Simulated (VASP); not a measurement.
MgI2, 3 atoms in the cell. The cell holds a sheet with vacuum, 3 atoms: a = 4.206 Å, b = 4.206 Å, c = 30.453 Å, α = 90.00°, β = 90.00°, γ = 120.00°. 

```yaml
Program: VASP 6.6.1
Task: vibrations by perturbation theory
Functional: PBE
Potentials_or_basis: VASP PAW PBE potentials, release 64 (Mg, I)
Cutoff: 520 eV
k_mesh: 6 × 6 × 1
Occupations: gaussian, width 0.01 eV
Spin: no spin polarisation
Dipole_correction: yes
Further_INCAR_settings: ALGO = Normal; EDIFF = 1e-08; NBANDS = 15; IBRION = 8; NSW = 1
```

Potentials or basis: VASP PAW PBE potentials, release 64 (Mg, I).

Command:

```console
$ cat potpaw_PBE.64/Mg/POTCAR potpaw_PBE.64/I/POTCAR > POTCAR
$ mpirun -np 1 vasp_std > vasp.out
```

Hardware: 1 thread of Intel Xeon 8259CL, on a shared host.

**Question.** Estimate the wall time of this run.

**Answer.** Run time: 25 min on 1 thread of Intel Xeon 8259CL, on a shared host, peak memory 1 GiB. Counts: scf iterations 97, k points 7.

Checking the settings:

There is a fault in the input of the VASP run above. The input combines linear response with the dipole correction (LDIPOL). VASP 6.6.1 accepts that, but its response along the slab's normal is then wrong, which can show as a false mode. The response step should run without the correction, or use finite differences.

The run was repeated with LDIPOL, IDIPOL and DIPOL removed from the response step, and nothing else changed.

|  | first run | second run |
| --- | --- | --- |
| lowest mode of the calculated cell (cm⁻¹) | -164 | 0 |
| highest mode of the calculated cell (cm⁻¹) | 302 | 276 |

A negative frequency stands for an imaginary one. With the change the lowest mode rises by 164 cm⁻¹ and the highest mode falls by 26 cm⁻¹ (8.6 %). As far as this setting goes, the second run's values are the better ones. The other settings and the input cell are as before, and weren't tested.

Both runs used VASP 6.6.1, the later one in a build with local bug fixes that don't change this comparison. The second took 13 min on one core of an Intel Xeon 6975P-C, on a shared host.
